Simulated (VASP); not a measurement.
# Re3Hg (Pm-3m) in VASP: further runs

Re3Hg is run at these levels: PBE; tasks: single point, relaxation of cell and atoms.

All numbers are computed with VASP 6.6.1; they aren't measurements. Logs are shortened: lines on timing, memory, paths and dates and some standing lists are left out, and cuts for length are marked.

### Step 1. The cell of the first run

Symmetry: Pm-3m, No. 221, cubic system. Conventional cell: a = 3.985 Å, b = 3.985 Å, c = 3.985 Å, α = 90.00°, β = 90.00°, γ = 90.00°. Within 3.7 Å of Re (site symmetry 4/mmm) lie 8 Re at 2.82 Å and 4 Hg at 2.82 Å. Within 3.7 Å of Hg (site symmetry m-3m) lie 12 Re at 2.82 Å.

### Step 2. Single point, PBE

File INCAR:

```
PREC = Accurate
ENCUT = 520
EDIFF = 1E-7
ISMEAR = 0
SIGMA = 0.1
LREAL = F
LASPH = T
NELM = 60
ALGO = Normal
ISIF = 2
LWAVE = F
LCHARG = F
GGA = PE
NBANDS = 24
```

File KPOINTS:

```
regular mesh
0
Gamma
  4 4 4
```

File POSCAR:

```
Re3Hg
1.0
    3.9849291908      0.0000000000      0.0000000000
    0.0000000000      3.9849291908      0.0000000000
    0.0000000000      0.0000000000      3.9849291908
Re Hg
3 1
Direct
    0.0000000000      0.5000000000      0.5000000000
    0.5000000000      0.0000000000      0.5000000000
    0.5000000000      0.5000000000      0.0000000000
    0.0000000000      0.0000000000      0.0000000000
```

Potentials or basis: VASP PAW PBE potentials, release 64 (Re, Hg).

Launch:

```sh
cat potpaw_PBE.64/Re/POTCAR potpaw_PBE.64/Hg/POTCAR > POTCAR
mpirun -np 1 vasp_std > vasp.out
```

OUTCAR:

```text
PREC = Accurate
   ENCUT = 520
   EDIFF = 1E-7
   ISMEAR = 0
   LREAL = F
   LASPH = T
   NELM = 60
   ISIF = 2
   GGA = PE

 ion  position               nearest neighbor table
   1  0.000  0.500  0.500-   2 2.82   3 2.82   4 2.82   3 2.82   4 2.82   2 2.82   4 2.82   4 2.82
                             2 2.82   3 2.82   3 2.82   2 2.82
   2  0.500  0.000  0.500-   1 2.82   3 2.82   4 2.82   3 2.82   4 2.82   1 2.82   3 2.82   3 2.82
                             1 2.82   4 2.82   4 2.82   1 2.82
   3  0.500  0.500  0.000-   1 2.82   2 2.82   4 2.82   1 2.82   2 2.82   2 2.82   4 2.82   2 2.82
                             1 2.82   4 2.82   1 2.82   4 2.82
   4  0.000  0.000  0.000-   1 2.82   2 2.82   3 2.82   1 2.82   2 2.82   1 2.82   3 2.82   1 2.82
                             2 2.82   3 2.82   2 2.82   3 2.82

  LATTYP: Found a simple cubic cell.
 ALAT       =     3.9849291908

  Lattice vectors:

 A1 = (   3.9849291908,   0.0000000000,   0.0000000000)
 A2 = (   0.0000000000,   3.9849291908,   0.0000000000)
 A3 = (   0.0000000000,   0.0000000000,   3.9849291908)

Analysis of symmetry for initial positions (statically):
=====================================================================
 Subroutine PRICEL returns:
 Original cell was already a primitive cell.

 Routine SETGRP: Setting up the symmetry group for a
 simple cubic supercell.

 Subroutine GETGRP returns: Found 48 space group operations
[... 9 lines left out ...]

 Routine SETGRP: Setting up the symmetry group for a
 simple cubic supercell.

 Subroutine GETGRP returns: Found 48 space group operations
[... 11 lines left out ...]
                                     Primitive cell

  volume of cell :      63.2793

  direct lattice vectors                    reciprocal lattice vectors
     3.984929191  0.000000000  0.000000000     0.250945488  0.000000000  0.000000000
     0.000000000  3.984929191  0.000000000     0.000000000  0.250945488  0.000000000
     0.000000000  0.000000000  3.984929191     0.000000000  0.000000000  0.250945488

  length of vectors
     3.984929191  3.984929191  3.984929191     0.250945488  0.250945488  0.250945488

  position of ions in fractional coordinates (direct lattice)
     0.000000000  0.500000000  0.500000000
     0.500000000  0.000000000  0.500000000
     0.500000000  0.500000000  0.000000000
     0.000000000  0.000000000  0.000000000

  ion indices of the primitive-cell ions
   primitive index   ion index
                 1           1
                 2           2
                 3           3
                 4           4

----------------------------------------------------------------------------------------

 KPOINTS: regular mesh

Automatic generation of k-mesh.
 Grid dimensions read from file:
 generate k-points for:    4    4    4

 Generating k-lattice:

  Cartesian coordinates                     Fractional coordinates (reciprocal lattice)
     0.062736372  0.000000000  0.000000000     0.250000000  0.000000000  0.000000000
     0.000000000  0.062736372  0.000000000     0.000000000  0.250000000  0.000000000
     0.000000000  0.000000000  0.062736372     0.000000000  0.000000000  0.250000000

  Length of vectors
     0.062736372  0.062736372  0.062736372

  Shift w.r.t. Gamma in fractional coordinates (k-lattice)
     0.000000000  0.000000000  0.000000000

 Subroutine IBZKPT returns following result:
 ===========================================

 Found     10 irreducible k-points:

 Following reciprocal coordinates:
            Coordinates               Weight
  0.000000  0.000000  0.000000      1.000000
  0.250000  0.000000  0.000000      6.000000
  0.500000  0.000000  0.000000      3.000000
  0.250000  0.250000  0.000000     12.000000
  0.500000  0.250000  0.000000     12.000000
  0.500000  0.500000  0.000000      3.000000
  0.250000  0.250000  0.250000      8.000000
  0.500000  0.250000  0.250000     12.000000
  0.500000  0.500000  0.250000      6.000000
  0.500000  0.500000  0.500000      1.000000
   k-points           NKPTS =     10   k-points in BZ     NKDIM =     10   number of bands    NBANDS=     24
   number of dos      NEDOS =    301   number of ions     NIONS =      4
   total plane-waves  NPLWV =  27000
   dimension x,y,z NGX =    30 NGY =   30 NGZ =   30
   dimension x,y,z NGXF=    60 NGYF=   60 NGZF=   60
   ions per type =               3   1
   NGX,Y,Z   is equivalent  to a cutoff of  12.52, 12.52, 12.52 a.u.
   NGXF,Y,Z  is equivalent  to a cutoff of  25.03, 25.03, 25.03 a.u.
 SYSTEM =  unknown system
   PREC   = accura    normal or accurate (medium, high low for compatibility)
   ISTART =      0    job   : 0-new  1-cont  2-samecut
   ICHARG =      2    charge: 1-file 2-atom 10-const
   ISPIN  =      1    spin polarized calculation?
   LNONCOLLINEAR =      F non collinear calculations
   LSORBIT =      F    spin-orbit coupling
   LASPH  =      T    aspherical Exc in radial PAW
   ENCUT  =  520.0 eV  38.22 Ry    6.18 a.u.   7.41  7.41  7.41*2*pi/ulx,y,z
   NELM   =     60;   NELMIN=  2; NELMDL= -5     # of ELM steps
   EDIFF  = 0.1E-06   stopping-criterion for ELM
   LREAL  =      F    real-space projection
   EDIFFG = 0.1E-05   stopping-criterion for IOM
   NSW    =      0    number of steps for IOM
   IBRION =     -1    ionic relax: 0-MD 1-quasi-New 2-CG
   NFREE  =      0    steps in history (QN), initial steepest desc. (CG)
   ISIF   =      2    stress and relaxation
   ISYM   =      2    0-nonsym 1-usesym 2-fastsym
   POTIM  = 0.5000    time-step for ionic-motion
   TEBEG  =    0.0;   TEEND  =   0.0 temperature during run
   PSTRESS=    0.0 pullay stress
   NELECT =      33.0000    total number of electrons
   NUPDOWN=      -1.0000    fix difference up-down
   EMIN   =  10.00;   EMAX   =-10.00  energy-range for DOS
   EFERMI =   0.00;   METHOD = LEGACY
   ISMEAR =     0;   SIGMA  =   0.10  broadening in eV -4-tet -1-fermi 0-gaus
   EFERMI_NEDOS =   21; number of points for ismear=-14 and -15
   IALGO  =     38    algorithm
   IMIX   =      4    mixing-type and parameters
     AMIX     =   0.40;   BMIX     =  1.00
     AMIX_MAG =   1.60;   BMIX_MAG =  1.00
  volume/ion in A,a.u.               =      15.82       106.76
  Fermi-wavevector in a.u.,A,eV,Ry     =   1.317727  2.490143 23.625227  1.736405
  Thomas-Fermi vector in A             =   2.447748
   LORBIT       =      0    0 simple, 1 ext, 2 COOP (PROOUT), +10 PAW based schemes
   GGA     = PE    functional components
   LHFCALC =     F    Hartree Fock is set to
   AEXX    =    0.0000 exact exchange contribution
   IVDW    =     0    specifies the selected vdW correction
   LEPSILON=     F    determine dielectric tensor
   LRPA    =     F    only Hartree local field effects (RPA)
 non-spin polarized calculation
 Gauss-broadening in eV      SIGMA  =   0.10
  energy-cutoff  :      520.00
  volume of cell :       63.28
 maximum number of plane-waves:      1743
 NGX is ok and might be reduce to    30
   NGX = 15   NGY = 15   NGZ = 15

 number of electron      33.0000001 magnetization

 Free energy of the ion-electron system (eV)
  ---------------------------------------------------
  ext. energy  EPLUGINS =         0.00000000
  ---------------------------------------------------
  free energy    TOTEN  =       -34.17866099 eV

  energy without entropy =      -34.15970045  energy(sigma->0) =      -34.16918072

 E-fermi :   7.7521     XC(G=0): -13.3000

 val. band max:        7.7165436667   @ k =   0.2500   0.2500   0.0000
 cond. band min:       7.7723501074   @ k =   0.2500   0.0000   0.0000
 fundamental gap:      0.0558064407
 Fermi energy:         7.7520771673

 k-point     1 :       0.0000    0.0000    0.0000
  band No.  band energies     occupation
      1      -3.5761      2.00000
      2      -2.0552      2.00000
      3      -2.0552      2.00000
      4      -1.6605      2.00000
      5      -1.6605      2.00000
      6      -1.6605      2.00000
[... 16 lines left out ...]
     23      11.2229      0.00000
     24      11.2229      0.00000

 k-point     2 :       0.2500    0.0000    0.0000
  band No.  band energies     occupation
      1      -2.7847      2.00000
      2      -1.7946      2.00000
      3      -1.6919      2.00000
      4      -1.5646      2.00000
      5      -1.4147      2.00000
      6      -1.4147      2.00000
[... 16 lines left out ...]
     23      12.5199      0.00000
     24      12.5199      0.00000

 k-point     3 :       0.5000    0.0000    0.0000
  band No.  band energies     occupation
      1      -1.8184      2.00000
      2      -1.5190      2.00000
      3      -1.4623      2.00000
      4      -1.1222      2.00000
      5      -1.1222      2.00000
      6      -0.0795      2.00000
[... 16 lines left out ...]
     23      12.6226      0.00000
     24      15.4018      0.00000

 k-point     4 :       0.2500    0.2500    0.0000
  band No.  band energies     occupation
      1      -2.1360      2.00000
      2      -1.6462      2.00000
      3      -1.4238      2.00000
      4      -1.3940      2.00000
      5      -1.3303      2.00000
      6      -1.1462      2.00000
[... 16 lines left out ...]
     23      11.8611      0.00000
     24      12.7887      0.00000

 k-point     5 :       0.5000    0.2500    0.0000
  band No.  band energies     occupation
      1      -1.4591      2.00000
      2      -1.4034      2.00000
      3      -1.3088      2.00000
      4      -1.2201      2.00000
      5      -1.1298      2.00000
      6      -0.0575      2.00000
[... 16 lines left out ...]
     23      11.8344      0.00000
     24      12.4996      0.00000

 k-point     6 :       0.5000    0.5000    0.0000
  band No.  band energies     occupation
      1      -1.6700      2.00000
      2      -1.1980      2.00000
      3      -1.1365      2.00000
      4      -1.1365      2.00000
      5      -0.6648      2.00000
      6       0.2807      2.00000
[... 16 lines left out ...]
     23      12.0162      0.00000
     24      12.0162      0.00000

 k-point     7 :       0.2500    0.2500    0.2500
  band No.  band energies     occupation
      1      -1.9348      2.00000
      2      -1.5823      2.00000
      3      -1.5823      2.00000
      4      -1.1360      2.00000
      5      -1.1360      2.00000
      6      -0.6617      2.00000
[... 16 lines left out ...]
     23      11.8767      0.00000
     24      11.8767      0.00000

 k-point     8 :       0.5000    0.2500    0.2500
  band No.  band energies     occupation
      1      -1.6373      2.00000
      2      -1.5770      2.00000
      3      -1.5184      2.00000
      4      -1.1438      2.00000
      5      -0.8919      2.00000
      6      -0.1648      2.00000
[... 16 lines left out ...]
     23      12.3651      0.00000
     24      12.3838      0.00000

 k-point     9 :       0.5000    0.5000    0.2500
  band No.  band energies     occupation
      1      -1.8308      2.00000
      2      -1.6334      2.00000
      3      -1.6334      2.00000
      4      -1.0342      2.00000
      5      -0.7646      2.00000
      6      -0.4182      2.00000
[... 16 lines left out ...]
     23      11.3387      0.00000
     24      11.3387      0.00000

 k-point    10 :       0.5000    0.5000    0.5000
  band No.  band energies     occupation
      1      -1.9862      2.00000
      2      -1.9862      2.00000
      3      -1.9862      2.00000
      4      -0.8890      2.00000
      5      -0.8603      2.00000
      6      -0.8603      2.00000
[... 16 lines left out ...]
     23      10.5333      0.00000
     24      10.5333      0.00000

------------------------ aborting loop because EDIFF is reached ----------------------------------------

  FORCE on cell =-STRESS in cart. coord.  units (eV):
  Direction    XX          YY          ZZ          XY          YZ          ZX
  --------------------------------------------------------------------------------------
  -------------------------------------------------------------------------------------
  Total        0.4242724      0.4242724      0.4242724      0.0000000      0.0000000      0.0000000
  in kB       10.7422076     10.7422076     10.7422076      0.0000000      0.0000000      0.0000000
  external PRESSURE =      10.7422076 kB  Pullay stress =       0.0000000 kB

 VOLUME and BASIS-vectors are now :
 -----------------------------------------------------------------------------
  energy-cutoff  :      520.00
  volume of cell :       63.28
      direct lattice vectors                 reciprocal lattice vectors
     3.984929191  0.000000000  0.000000000     0.250945488  0.000000000  0.000000000
     0.000000000  3.984929191  0.000000000     0.000000000  0.250945488  0.000000000
     0.000000000  0.000000000  3.984929191     0.000000000  0.000000000  0.250945488

 POSITION                                       TOTAL-FORCE (eV/Angst)
 -----------------------------------------------------------------------------------
      0.00000      1.99246      1.99246         0.000000      0.000000      0.000000
      1.99246      0.00000      1.99246         0.000000      0.000000      0.000000
      1.99246      1.99246      0.00000         0.000000      0.000000      0.000000
      0.00000      0.00000      0.00000         0.000000      0.000000      0.000000
 -----------------------------------------------------------------------------------
    total drift:                                0.000000      0.000000     -0.000000

  FREE ENERGIE OF THE ION-ELECTRON SYSTEM (eV)
  ---------------------------------------------------
  free  energy   TOTEN  =       -34.1786609887 eV

  energy  without entropy=      -34.1597004493  energy(sigma->0) =      -34.16918072
```

Wall time 15 s (1 thread of Intel Xeon Platinum 8488C (Sapphire Rapids), shared host); peak memory 0.17 GiB.

What came out:

- Free energy: -34.1787 eV
- Pressure: 1.1 GPa

Caveat: the k points lie up to 0.39 Å⁻¹ apart; spin-orbit coupling is left out, which moves the levels of the heavy elements.

### Step 3. Relaxation of cell and atoms, PBE

This run uses another cell than the first one, of 16.65 Å³/atom, 1.052 times its volume.

File INCAR:

```
SYSTEM = Re3Hg
  PREC = Accurate
  ENCUT = 600
  EDIFF = 1E-6
  ISMEAR = 0
  SIGMA = 0.1
  LREAL = .False.
  LASPH = .True.
  NELM = 80
  ALGO = Normal
  ISIF = 3
  LWAVE = .False.
  LCHARG = .False.
  GGA = PE
  IBRION = 2
  NSW = 90
  EDIFFG = -0.04
```

File KPOINTS:

```
regular mesh
0
Gamma
  4 4 4
  0 0 0
```

File POSCAR:

```
Re3Hg
1.0
    4.0534715280      0.0000000000      0.0000000000
    0.0000000000      4.0534715280      0.0000000000
    0.0000000000      0.0000000000      4.0534715280
Re Hg
3 1
Direct
    0.0000000000      0.5000000000      0.5000000000
    0.5000000000      0.0000000000      0.5000000000
    0.5000000000      0.5000000000      0.0000000000
    0.0000000000      0.0000000000      0.0000000000
```

Potentials or basis: VASP PAW PBE potentials, release 64 (Re, Hg).

Launch:

```sh
cat potpaw_PBE.64/Re/POTCAR potpaw_PBE.64/Hg/POTCAR > POTCAR
mpirun -np 1 vasp_std > vasp.out
```

OUTCAR:

```text
SYSTEM = Re3Hg
   PREC = Accurate
   ENCUT = 600
   EDIFF = 1E-6
   ISMEAR = 0
   LREAL = .False.
   LASPH = .True.
   NELM = 80
   ISIF = 3
   GGA = PE
   IBRION = 2
   NSW = 90
   EDIFFG = -0.04

 ion  position               nearest neighbor table
   1  0.000  0.500  0.500-   2 2.87   3 2.87   4 2.87   3 2.87   4 2.87   2 2.87   4 2.87   4 2.87
                             2 2.87   3 2.87   3 2.87   2 2.87
   2  0.500  0.000  0.500-   1 2.87   3 2.87   4 2.87   3 2.87   4 2.87   1 2.87   3 2.87   3 2.87
                             1 2.87   4 2.87   4 2.87   1 2.87
   3  0.500  0.500  0.000-   1 2.87   2 2.87   4 2.87   1 2.87   2 2.87   2 2.87   4 2.87   2 2.87
                             1 2.87   4 2.87   1 2.87   4 2.87
   4  0.000  0.000  0.000-   1 2.87   2 2.87   3 2.87   1 2.87   2 2.87   1 2.87   3 2.87   1 2.87
                             2 2.87   3 2.87   2 2.87   3 2.87

  LATTYP: Found a simple cubic cell.
 ALAT       =     4.0534715280

  Lattice vectors:

 A1 = (   4.0534715280,   0.0000000000,   0.0000000000)
 A2 = (   0.0000000000,   4.0534715280,   0.0000000000)
 A3 = (   0.0000000000,   0.0000000000,   4.0534715280)

Analysis of symmetry for initial positions (statically):
=====================================================================
 Subroutine PRICEL returns:
[... 152 lines left out ...]

 number of electron      33.0000002 magnetization

 Free energy of the ion-electron system (eV)
  ---------------------------------------------------
  ext. energy  EPLUGINS =         0.00000000
  ---------------------------------------------------
  free energy    TOTEN  =       -34.06538224 eV

  energy without entropy =      -34.04361675  energy(sigma->0) =      -34.05449950

------------------------ aborting loop because EDIFF is reached ----------------------------------------

  FORCE on cell =-STRESS in cart. coord.  units (eV):
  Direction    XX          YY          ZZ          XY          YZ          ZX
  --------------------------------------------------------------------------------------
  -------------------------------------------------------------------------------------
  Total       -4.8967821     -4.8967821     -4.8967821      0.0000000      0.0000000     -0.0000000
  in kB     -117.7985608   -117.7985608   -117.7985608      0.0000000      0.0000000     -0.0000000
  external PRESSURE =    -117.7985608 kB  Pullay stress =       0.0000000 kB
[... 101 lines left out ...]
--------------------------------------- Ionic step        4  -------------------------------------------

 number of electron      32.9999999 magnetization

 Free energy of the ion-electron system (eV)
  ---------------------------------------------------
  ext. energy  EPLUGINS =         0.00000000
  ---------------------------------------------------
  free energy    TOTEN  =       -34.18329353 eV

  energy without entropy =      -34.16398813  energy(sigma->0) =      -34.17364083

 E-fermi :   7.6898     XC(G=0): -13.2734

 val. band max:        7.6567988829   @ k =   0.2500   0.2500   0.0000
 cond. band min:       7.7073269867   @ k =   0.2500   0.0000   0.0000
 fundamental gap:      0.0505281039
 Fermi energy:         7.6898022387

 k-point     1 :       0.0000    0.0000    0.0000
  band No.  band energies     occupation
      1      -3.5913      2.00000
      2      -2.0722      2.00000
      3      -2.0722      2.00000
      4      -1.6814      2.00000
      5      -1.6814      2.00000
      6      -1.6814      2.00000
[... 250 lines left out ...]
  FREE ENERGIE OF THE ION-ELECTRON SYSTEM (eV)
  ---------------------------------------------------
  free  energy   TOTEN  =       -34.1832935314 eV

  energy  without entropy=      -34.1639881324  energy(sigma->0) =      -34.17364083

 reached required accuracy - stopping structural energy minimisation
```

CONTCAR:

```text
Re3Hg
   1.00000000000000
     3.9912154991677125   -0.0000000000000000   -0.0000000000000000
     0.0000000000000000    3.9912154991677125    0.0000000000000000
    -0.0000000000000000    0.0000000000000000    3.9912154991677125
  Re              Hg
     3     1
Direct
     0.0000000000000000    0.5000000000000000    0.5000000000000000
     0.5000000000000000    0.0000000000000000    0.5000000000000000
     0.5000000000000000    0.5000000000000000    0.0000000000000000
     0.0000000000000000    0.0000000000000000    0.0000000000000000

  0.00000000E+00  0.00000000E+00  0.00000000E+00
  0.00000000E+00  0.00000000E+00  0.00000000E+00
  0.00000000E+00  0.00000000E+00  0.00000000E+00
  0.00000000E+00  0.00000000E+00  0.00000000E+00
```

Run time: 42 s. Hardware: 1 thread of Intel Xeon Platinum 8488C (Sapphire Rapids), shared host; peak memory 0.2 GiB.

What came out:

```
Free energy                            : -34.1833 eV
Relaxed volume                         : 15.89 Å³/atom
Relaxed cell                           : a = 3.991 Å, b = 3.991 Å, c = 3.991 Å, α = 90.00°, β = 90.00°, γ = 90.00°
Space group after relaxing (to 0.05 Å) : Pm-3m (No. 221)
Energy gained by relaxing              : 29.5 meV/atom
Ionic steps                            : 4
Pressure after relaxing                : -0.1 GPa
```

Step by step:
| step | energy change (eV) | largest force (eV/Å) | pressure (GPa) | volume (Å³) |
| --- | --- | --- | --- | --- |
| 1 | 0.0000 | 0.0000 | -11.78 | 66.60 |
| 2 | 1.0508 | 0.0000 | 53.04 | 55.48 |
| 3 | -0.1176 | 0.0000 | -0.67 | 63.70 |
| 4 | -0.1179 | 0.0000 | -0.13 | 63.58 |

Final structure:
```
Re Hg
1.0
     3.99122    0.00000    0.00000
     0.00000    3.99122    0.00000
     0.00000    0.00000    3.99122
Re Hg
3 1
Cartesian
  0.0000 1.9956 1.9956
  1.9956 0.0000 1.9956
  1.9956 1.9956 0.0000
  0.0000 0.0000 0.0000
```

Caveat: the k points lie up to 0.39 Å⁻¹ apart in the final cell; the bands computed are all filled at some k points, so no gap is given; spin-orbit coupling is left out, which moves the levels of the heavy elements.

Refining the calculation:

There is a warning in the output of one of the VASP runs behind these results (Re3Hg, PBE, 4×4×4 mesh):

```
Your highest band is occupied at some k-points! Unless you are
performing a calculation for an insulator or semiconductor, without
unoccupied bands, you have included TOO FEW BANDS!! Please increase
the parameter NBANDS in file INCAR to ensure that the highest band
is unoccupied at all k-points. It is always recommended to include
a few unoccupied bands to accelerate the convergence of
molecular-dynamics runs (even for insulators or semiconductors),
since the presence of unoccupied bands improves wavefunction
prediction and helps to suppress 'band-crossings'.
```

With 20 bands the highest one wasn't always empty. A run without an empty band can't tell whether further states should be occupied, and if they should, its results are off.

The run was repeated with this line in the INCAR, and nothing else changed:

```
NBANDS = 28
```

The warning no longer appears.

|  | first run | second run |
| --- | --- | --- |
| energy per atom, σ → 0 (eV) | -8.5434 | -8.5434 |
| relaxed volume per atom (Å³) | 15.89 | 15.90 |
| relaxed length of the first cell vector (Å) | 3.991 | 3.991 |

Here the values hardly move, which could only be known by checking.

Both runs used VASP 6.6.1, the later one in a build with local bug fixes. The second took 51 s on one core of an Intel Xeon 6975P-C, on a shared host.
